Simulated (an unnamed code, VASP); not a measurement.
# SiBPC in two plane-wave programs, part 2 of 2

Aim: how closely do two programs agree when they are given the same cell, functional and k mesh? The cell is taken from a series of runs on this material, whose earlier steps may have relaxed, scaled, displaced or heated it; both programs get it as it stands.

VASP 6.6.1 and the unnamed code.

So far: The starting structure; the unnamed code: G0W0 gap, PBEsol.

**3. VASP: G0W0 gap, PBEsol**

Level of this step: G0W0 on PBEsol; plane waves and PAW (B_GW, P_GW, Si_GW, C_GW) (VASP).

The same cell, functional and mesh now go to VASP, with its own data sets.

Lines of VASP's logs that name or quote its potential files are left out.

The run reads the wave functions of an earlier VASP run, which isn't shown here.

The input, INCAR:

```
SYSTEM = SiBPC
PREC = Accurate
ENCUT = 440
ISMEAR = 0
SIGMA = 0.01
LREAL = .FALSE.
GGA = PS
NBANDS = 96
ALGO = EVGW0
NELMGW = 1
ENCUTGW = 36
NOMEGA = 64
PRECFOCK = Fast
NBANDSGW = 32
LWAVE = .FALSE.
LCHARG = .FALSE.
```

The input, POSCAR:

```
SiBPC
1.0
    3.1428477341      0.0000000000      0.0000000000
    0.0000000000      4.4629105800     -0.0000040025
    0.0000000000     -0.0000084940      9.4718150791
B P Si C
3 3 3 3
Direct
    0.0000000000      0.9639638990      0.0750007368
    0.5000000000      0.4687442765      0.2567424291
    0.0000000000      0.9639634367      0.4384829640
    0.5000000000      0.2195155889      0.0919024307
    0.0000000000      0.7230823171      0.2567416770
    0.5000000000      0.2195138310      0.4215810337
    0.5000000000      0.5394212677      0.6017167028
    0.0000000000      0.0310135960      0.7567420143
    0.5000000000      0.5394206929      0.9117669664
    0.0000000000      0.7775747446      0.5918701205
    0.5000000000      0.2762113356      0.7567415249
    0.0000000000      0.7775750140      0.9216135296
```

The input, KPOINTS:

```
Automatic mesh
0
Gamma
4 4 2
0 0 0
```

Potentials, in the order of the species: B_GW, P_GW, Si_GW and C_GW (PBE family, release 64).

Started as:

```console
> mpirun -np 8 vasp_std
```

The program printed:

```text
[banner, memory and clock lines left out]
running    8 mpi-ranks, on    1 nodes
 distrk:  each k-point on    8 cores,    1 groups
 distr:  one band on    1 cores,    8 groups

 POSCAR found type information on POSCAR B P SiC
 POSCAR found :  4 types and      12 ions
|                                                                             |
|           W    W    AA    RRRRR   N    N  II  N    N   GGGG   !!!           |
|           W    W   A  A   R    R  NN   N  II  NN   N  G    G  !!!           |
|           W    W  A    A  R    R  N N  N  II  N N  N  G       !!!           |
|           W WW W  AAAAAA  RRRRR   N  N N  II  N  N N  G  GGG   !            |
|           WW  WW  A    A  R   R   N   NN  II  N   NN  G    G                |
|           W    W  A    A  R    R  N    N  II  N    N   GGGG   !!!           |
|                                                                             |
|     For optimal performance we recommend to set                             |
|       NCORE = 2 up to number-of-cores-per-socket                            |
|     NCORE specifies how many cores store one orbital (NPAR=cpu/NCORE).      |
|     This setting can greatly improve the performance of VASP for DFT.       |
|     The default, NCORE=1 might be grossly inefficient on modern             |
|     multi-core architectures or massively parallel machines. Do your [...]  |
|     Unfortunately you need to use the default for GW and RPA                |
|     calculations (for HF NCORE is supported but not extensively tested      |
|     yet).                                                                   |
|                                                                             |

|                                                                             |
|               ----> ADVICE to this user running VASP <----                  |
|                                                                             |
|     You enforced a specific xc type in the INCAR file but a different       |
|     [... a line on the potential file left out ...]
|     I HOPE YOU KNOW WHAT YOU ARE DOING!                                     |
|                                                                             |

|                                                                             |
|           W    W    AA    RRRRR   N    N  II  N    N   GGGG   !!!           |
|           W    W   A  A   R    R  NN   N  II  NN   N  G    G  !!!           |
|           W    W  A    A  R    R  N N  N  II  N N  N  G       !!!           |
|           W WW W  AAAAAA  RRRRR   N  N N  II  N  N N  G  GGG   !            |
|           WW  WW  A    A  R   R   N   NN  II  N   NN  G    G                |
|           W    W  A    A  R    R  N    N  II  N    N   GGGG   !!!           |
|                                                                             |
|     The default for ENCUTGWSOFT is different in this version of VASP.       |
|     please manually set ENCUTGWSOFT =36 in the INCAR file.                  |
|                                                                             |

 LDA part: xc-table for (Slater+PW92), standard interpolation
 found WAVECAR, reading the header
 POSCAR, INCAR and KPOINTS ok, starting setup
 FFT: planning ... GRIDC
 FFT: planning ... GRID_SOFT
 FFT: planning ... GRID
 reading WAVECAR
 the WAVECAR file was read successfully
 initial charge from wavefunction

 The Fermi energy was updated, please check that it is located mid-gap
 values below the HOMO (VB) or above the LUMO (CB) will cause erroneous energies
 E-fermi :   8.1337

 calculate exact exchange contribution
 the WAVEDER file was read successfully
|                                                                             |
|           W    W    AA    RRRRR   N    N  II  N    N   GGGG   !!!           |
|           W    W   A  A   R    R  NN   N  II  NN   N  G    G  !!!           |
|           W    W  A    A  R    R  N N  N  II  N N  N  G       !!!           |
|           W WW W  AAAAAA  RRRRR   N  N N  II  N  N N  G  GGG   !            |
|           WW  WW  A    A  R   R   N   NN  II  N   NN  G    G                |
|           W    W  A    A  R    R  N    N  II  N    N   GGGG   !!!           |
|                                                                             |
|     Automatic setting of frequency mesh for GW failed. Frequency mesh       |
|     properly not suitable for determining QP energies. Consider             |
|     increasing number of kpoints.                                           |
|                                                                             |

energies w=
    0.000    0.000    0.251    0.000    0.502    0.000    0.751    0.000
    0.999    0.000    1.244    0.000    1.487    0.000    1.727    0.000
    1.964    0.000    2.198    0.000    2.429    0.000    2.656    0.000
    2.880    0.000    3.101    0.000    3.319    0.000    3.535    0.000
    3.748    0.000    3.960    0.000    4.170    0.000    4.379    0.000
    4.588    0.000    4.796    0.000    5.005    0.000    5.214    0.000
    5.425    0.000    5.638    0.000    5.854    0.000    6.073    0.000
    6.296    0.000    6.523    0.000    6.757    0.000    6.997    0.000
    7.244    0.000    7.500    0.000    7.766    0.000    8.045    0.000
    8.336    0.000    8.641    0.000    8.965    0.000    9.308    0.000
    9.674    0.000   10.066    0.000   10.488    0.000   10.946    0.000
   11.444    0.000   11.989    0.000   12.593    0.000   13.263    0.000
   14.015    0.000   14.864    0.000   15.835    0.000   16.954    0.000
   18.262    0.000   19.811    0.000   21.675    0.000   23.963    0.000
   26.837    0.000   30.552    0.000   35.535    0.000   42.561    0.000
   53.187    0.000   71.093    0.000  107.544    0.000  221.782    0.000
 responsefunction array rank=      80
 LDA part: xc-table for (Slater+PW92), standard interpolation

 allocating   8 responsefunctions rank=    80
 shmem allocating  64 responsefunctions rank=    80
 response function shared by NCSHMEM nodes    1
 Doing            8  frequencies on each core in blocks of           64
NQ=   1    0.0000    0.0000    0.0000,
|.........|.........|.........|.........|.........|.........|.........|.........
 performed        221000 updates of chi_q(r,r)
[... 24 lines left out ...]
 total number of BLAS operations         63.03 Gflops
NQ=   8    0.2500    0.5000   -0.0000,
|.........|.........|.........|.........|.........|.........|.........|.........
 performed       2050000 updates of chi_q(r,r)
 total number of BLAS operations         72.88 Gflops
NQ=   9    0.5000    0.5000   -0.0000,
|.........|.........|.........|.........|.........|.........|.........|.........
 performed       2271000 updates of chi_q(r,r)
 total number of BLAS operations         80.12 Gflops
NQ=  10    0.0000   -0.0000    0.5000,
|.........|.........|.........|.........|.........|.........|.........|.........
 performed       2492000 updates of chi_q(r,r)
 total number of BLAS operations         89.81 Gflops
NQ=  11    0.2500   -0.0000    0.5000,
|.........|.........|.........|.........|.........|.........|.........|.........
 performed       2774000 updates of chi_q(r,r)
 total number of BLAS operations        100.27 Gflops
NQ=  12    0.5000   -0.0000    0.5000,
|.........|.........|.........|.........|.........|.........|.........|.........
 performed       2995000 updates of chi_q(r,r)
 total number of BLAS operations        106.64 Gflops
NQ=  13    0.0000    0.2500    0.5000,
|.........|.........|.........|.........|.........|.........|.........|.........
 performed       3253000 updates of chi_q(r,r)
 total number of BLAS operations        115.09 Gflops
NQ=  14    0.2500    0.2500    0.5000,
|.........|.........|.........|.........|.........|.........|.........|.........
 performed       3560000 updates of chi_q(r,r)
 total number of BLAS operations        126.46 Gflops
NQ=  15    0.5000    0.2500    0.5000,
|.........|.........|.........|.........|.........|.........|.........|.........
 performed       3818000 updates of chi_q(r,r)
 total number of BLAS operations        132.93 Gflops
NQ=  16    0.0000    0.5000    0.5000,
|.........|.........|.........|.........|.........|.........|.........|.........
 performed       4039000 updates of chi_q(r,r)
 total number of BLAS operations        142.10 Gflops
NQ=  17    0.2500    0.5000    0.5000,
|.........|.........|.........|.........|.........|.........|.........|.........
 performed       4321000 updates of chi_q(r,r)
 total number of BLAS operations        150.24 Gflops
NQ=  18    0.5000    0.5000    0.5000,
|.........|.........|.........|.........|.........|.........|.........|.........
 performed       4542000 updates of chi_q(r,r)
 total number of BLAS operations        155.79 Gflops
 resolving degeneracies of screened two electron integrals

 calculate QP shifts <psi_nk| G(iteration)W_0 |psi_nk>: iteration 1
 entering main loop
```

Parts of OUTCAR (step 3):

```text
ion  position               nearest neighbor table
   1  0.000  0.964  0.075-  12 1.67   4 1.95   4 1.95   5 2.03
   2  0.500  0.469  0.257-   6 1.92   4 1.92   5 1.94   5 1.94
   3  0.000  0.964  0.438-  10 1.67   6 1.95   6 1.95   5 2.03
   4  0.500  0.220  0.092-   2 1.92   1 1.95   1 1.95   9 2.22
   5  0.000  0.723  0.257-   2 1.94   2 1.94   3 2.03   1 2.03
   6  0.500  0.220  0.422-   2 1.92   3 1.95   3 1.95   7 2.22
   7  0.500  0.539  0.602-  11 1.88  10 1.90  10 1.90   6 2.22   9 2.94   8 3.07   8 3.07   8 3.13
                             8 3.13
   8  0.000  0.031  0.757-  11 1.91  11 1.91  12 1.93  10 1.93   7 3.07   7 3.07   9 3.07   9 3.07
                             9 3.13   9 3.13   7 3.13   7 3.13
   9  0.500  0.539  0.912-  11 1.88  12 1.90  12 1.90   4 2.22   7 2.94   8 3.07   8 3.07   8 3.13
                             8 3.13
  10  0.000  0.778  0.592-   3 1.67   7 1.90   7 1.90   8 1.93
  11  0.500  0.276  0.757-   9 1.88   7 1.88   8 1.91   8 1.91
  12  0.000  0.778  0.922-   1 1.67   9 1.90   9 1.90   8 1.93

  LATTYP: Found a simple orthorhombic cell.
 ALAT       =     3.1428477341
 B/A-ratio  =     1.4200212538
 C/A-ratio  =     3.0137683657

 Subroutine GETGRP returns: Found  4 space group operations
 (whereof  2 operations were pure point group operations)

The static configuration has the point symmetry C_1h.
 The point group associated with its full space group is C_2v.

 Found     18 irreducible k-points:

   k-points           NKPTS =     18   k-points in BZ     NKDIM =     32   number of bands    NBANDS=     96

   dimension x,y,z NGX =    24 NGY =   32 NGZ =   70
   dimension x,y,z NGXF=    48 NGYF=   64 NGZF=  140

   ENCUT  =  440.0 eV  32.34 Ry    5.69 a.u.   5.38  7.63 16.20*2*pi/ulx,y,z

   NELECT =      48.0000    total number of electrons

  energy-cutoff  :      440.00
  volume of cell :      132.85
      direct lattice vectors                 reciprocal lattice vectors
     3.142847734  0.000000000  0.000000000     0.318182771  0.000000000  0.000000000
     0.000000000  4.462910580 -0.000004003     0.000000000  0.224069020  0.000000201
     0.000000000 -0.000008494  9.471815079     0.000000000  0.000000095  0.105576385

 k-points in reciprocal lattice and weights: Automatic mesh
   0.00000000  0.00000000  0.00000000       0.031
   0.25000000  0.00000000  0.00000000       0.062
   0.50000000  0.00000000  0.00000000       0.031
   0.00000000  0.25000000 -0.00000000       0.062
   0.25000000  0.25000000 -0.00000000       0.125
   0.50000000  0.25000000 -0.00000000       0.062
   0.00000000  0.50000000 -0.00000000       0.031
   0.25000000  0.50000000 -0.00000000       0.062
   0.50000000  0.50000000 -0.00000000       0.031
[...]
0.25000000  0.50000000  0.50000000       0.062
   0.50000000  0.50000000  0.50000000       0.031

 E-fermi :   8.1337

 QP shifts <psi_nk| G(iteration)W_0 |psi_nk>: iteration 1
 for sc-GW calculations column KS-energies equals QP-energies in previous step
 and V_xc(KS)=  KS-energies - (<T + V_ion + V_H > + <T+V_H+V_ion>^1  + <V_x>^1)
 k-point   1 :       0.0000    0.0000    0.0000
  band No.  KS-energies  QP-energies   sigma(KS)   V_xc(KS)     V^pw_x(r,r')   Z            occupation Imag(sigma)
    ...
     21       7.0745       7.4655     -13.2067     -13.6972     -16.0258       0.7969       2.0000       0.0703
     22       7.5902       8.0455     -13.1690     -13.7354     -15.6253       0.8037       2.0000       0.0600
     23       7.6541       8.1318     -13.2051     -13.7996     -15.6445       0.8035       2.0000       0.0604
     24       7.8692       8.3439     -12.9533     -13.5448     -15.4389       0.8026       2.0000       0.0635
     25       8.4807       9.3624      -9.6471     -10.7301      -6.2487       0.8141       0.0000      -0.0448
     26       9.6877      10.6951      -9.7825     -11.0257      -6.2703       0.8103       0.0000      -0.0506
     27      10.6129      11.6847      -9.7427     -11.0696      -6.0210       0.8078       0.0000      -0.0590
     28      10.7428      11.8569      -9.7190     -11.0950      -6.0275       0.8096       0.0000      -0.0571
    ...

 k-point   2 :       0.2500    0.0000    0.0000
  band No.  KS-energies  QP-energies   sigma(KS)   V_xc(KS)     V^pw_x(r,r')   Z            occupation Imag(sigma)
    ...
     21       4.8255       5.0036     -12.8864     -13.1138     -16.0949       0.7836       2.0000       0.0861
     22       4.8690       5.0446     -12.7182     -12.9427     -15.8547       0.7826       2.0000       0.0861
     23       5.7744       6.0331     -12.5767     -12.9036     -15.3123       0.7914       2.0000       0.0737
     24       7.3146       7.7383     -13.1324     -13.6610     -15.6869       0.8016       2.0000       0.0623
     25       9.5568      10.5817      -9.9633     -11.2287      -6.6245       0.8099       0.0000      -0.0479
     26       9.7889      10.8327      -9.9308     -11.2193      -6.6074       0.8100       0.0000      -0.0479
     27       9.9116      10.9335      -9.7800     -11.0394      -6.3335       0.8114       0.0000      -0.0491
     28      11.1822      12.3159      -9.9745     -11.3858      -6.2797       0.8033       0.0000      -0.0637
    ...

 k-point   3 :       0.5000    0.0000    0.0000
  band No.  KS-energies  QP-energies   sigma(KS)   V_xc(KS)     V^pw_x(r,r')   Z            occupation Imag(sigma)
    ...
     21       3.8236       3.9628     -12.7412     -12.9216     -16.2499       0.7718       2.0000       0.0956
     22       3.8944       3.9864     -12.7083     -12.8271     -16.1302       0.7745       2.0000       0.0974
     23       5.5542       5.8531     -13.0784     -13.4571     -16.1249       0.7894       2.0000       0.0757
     24       6.2338       6.5061     -12.8836     -13.2262     -15.6986       0.7947       2.0000       0.0722
     25       8.9428       9.9032      -9.9314     -11.1159      -6.6729       0.8108       0.0000      -0.0461
     26       9.0558       9.9890      -9.9845     -11.1349      -6.7830       0.8112       0.0000      -0.0451
     27      10.0091      11.0234      -9.7823     -11.0312      -6.3511       0.8122       0.0000      -0.0503
     28      10.1716      11.2325     -10.0174     -11.3303      -6.5660       0.8081       0.0000      -0.0527
    ...

 k-point   4 :       0.0000    0.2500   -0.0000
  band No.  KS-energies  QP-energies   sigma(KS)   V_xc(KS)     V^pw_x(r,r')   Z            occupation Imag(sigma)
    ...
     21       6.6054       6.9146     -12.9212     -13.3093     -15.4617       0.7966       2.0000       0.0659
     22       6.8456       7.1990     -13.0836     -13.5277     -15.9304       0.7957       2.0000       0.0711
     23       6.9976       7.3367     -12.7477     -13.1713     -15.1915       0.8006       2.0000       0.0642
     24       7.0839       7.4657     -12.7637     -13.2426     -15.3898       0.7973       2.0000       0.0673
     25       8.9456       9.8889      -9.7335     -10.8947      -6.3240       0.8124       0.0000      -0.0467
     26      10.2472      11.2941      -9.7088     -11.0044      -6.0575       0.8080       0.0000      -0.0561
     27      11.0150      12.1339      -9.8963     -11.2853      -6.1109       0.8055       0.0000      -0.0630
     28      11.1466      12.3284     -10.1779     -11.6480      -6.5289       0.8039       0.0000      -0.0603
    ...

[... 4 further parts left out ...]
```

**4. Side by side**

Known differences besides the potentials themselves: fixed occupations in the unnamed code, narrow Gaussian smearing in VASP; the cutoff is 420 eV in the unnamed code and 440 eV in VASP; the unnamed code makes its cores anew for this functional, VASP keeps those of its PBE data sets; VASP leaves aspherical gradient terms in its spheres out (LASPH is not set), the unnamed code keeps them; the unnamed code integrates over frequency by contour deformation, VASP on a grid of NOMEGA points; the unnamed code's G0W0 levels solve the quasiparticle equation, VASP's are linearised. Total energies have different zeros and are not compared.

Compared:

| quantity | unnamed code | VASP | difference |
| --- | --- | --- | --- |
| G0W0 gap on the mesh (eV) | 0.86 | 0.84 | +0.02 |
| Kohn-Sham gap under it (eV) | 0.44 | 0.44 | +0.01 |

VASP's log warns that its frequency grid doesn't suit quasiparticle energies on this mesh.

**5. What came out**

```yaml
difference_in_g0w0_gap_on_the_mesh_g0w0_gap_pbesol: 0.019 eV
```

In words: The difference in G0W0 gap on the mesh is 0.019 eV (G0W0 gap, PBEsol). How closely two codes agree says nothing of how well the functional describes the real material.

**Rerun on a finer frequency grid**

The log of VASP's run of step 3 holds a warning that should have been acted on:

```text
 -----------------------------------------------------------------------------
|                                                                             |
|           W    W    AA    RRRRR   N    N  II  N    N   GGGG   !!!           |
|           W    W   A  A   R    R  NN   N  II  NN   N  G    G  !!!           |
|           W    W  A    A  R    R  N N  N  II  N N  N  G       !!!           |
|           W WW W  AAAAAA  RRRRR   N  N N  II  N  N N  G  GGG   !            |
|           WW  WW  A    A  R   R   N   NN  II  N   NN  G    G                |
|           W    W  A    A  R    R  N    N  II  N    N   GGGG   !!!           |
|                                                                             |
|     Automatic setting of frequency mesh for GW failed. Frequency mesh       |
|     properly not suitable for determining QP energies. Consider             |
|     increasing number of kpoints.                                           |
|                                                                             |
 -----------------------------------------------------------------------------
```

With NOMEGA = 64 and the range left to VASP, the grid reaches 222 eV, and near 10 eV its points lie 0.39 eV apart. Its first step, 0.25 eV, is too large beside a starting gap of 0.44 eV. The warning suggests more k points, but the grid itself can be refined on the same mesh. Unless CSHIFT is set, fewer frequencies also mean a wider broadening of the response, and a wide broadening shifts the quasiparticle levels.

The rerun takes more frequencies, sets the end of the grid's dense part (OMEGAMAX), and fixes CSHIFT so that grid and broadening can be tested one at a time. After a fresh ground state and empty bands, the GW step runs with these changes:

```diff
-NOMEGA = 64
+NOMEGA = 384
+MAXMEM = 1400
+OMEGAMAX = 30
+CSHIFT = 0.2
```

MAXMEM only caps each rank's memory. All runs of the test:

| run | NOMEGA | OMEGAMAX (eV) | CSHIFT (eV) | spacing near 10 eV (eV) | grid warning | gap (eV) |
| --- | --- | --- | --- | --- | --- | --- |
| first run | 64 | default | default | 0.39 | yes | 0.841 |
| the same again | 64 | default | default | 0.39 | yes | 0.841 |
| test | 192 | 30 | 0.4 | 0.16 | no | 0.847 |
| test | 192 | 30 | 0.2 | 0.16 | no | 0.835 |
| rerun | 384 | 30 | 0.2 | 0.15 | no | 0.835 |

Doubling the grid from 192 to 384 points moves the gap by 1 meV, and the warning is gone. By the logs the larger grid is hardly any finer near 10 eV, so it doesn't test the spacing there. Halving the broadening from 0.4 to 0.2 eV moves it by 12 meV. Apart from that spacing, the rerun is converged in the frequency integration to about 0.02 eV. Differences are taken before rounding. The first run was on 8 MPI ranks of AMD EPYC 7R43 (Zen 3), shared host. The new runs used another build of VASP 6.6.1, on 8 MPI ranks of AMD EPYC (Zen 4) in a virtual machine, shared host.

The gap goes from 0.841 to 0.835 eV. So the coarse grid happened to matter little here, which only the rerun could show. Convergence in the bands, the response cutoff and the k mesh is a separate matter, which this test doesn't settle.

Beside the unnamed code, whose run is unchanged:

| quantity (eV) | unnamed code | VASP, first | VASP, rerun | difference, first | difference, rerun |
| --- | --- | --- | --- | --- | --- |
| G0W0 gap | 0.86 | 0.84 | 0.84 | +0.02 | +0.03 |

The two programs' G0W0 gaps were 0.02 eV apart, and now are 0.03 eV apart. Mending VASP's frequency grid hardly changes that.

[Lines on the potential files, build, host, timing and source positions are cut from VASP's logs without a mark.]

[Logs are printed without paths, hosts, clocks, repeated set-up lines and the standing remarks that a program may print on its own settings, such as how far it seeks lower states.]

[Hosts, paths, dates, database ids (printed as entryN), source tags and the programs' standing remarks are cut or masked in the printed files.]

[VASP runs that did not converge can be left out without a line of their own.]
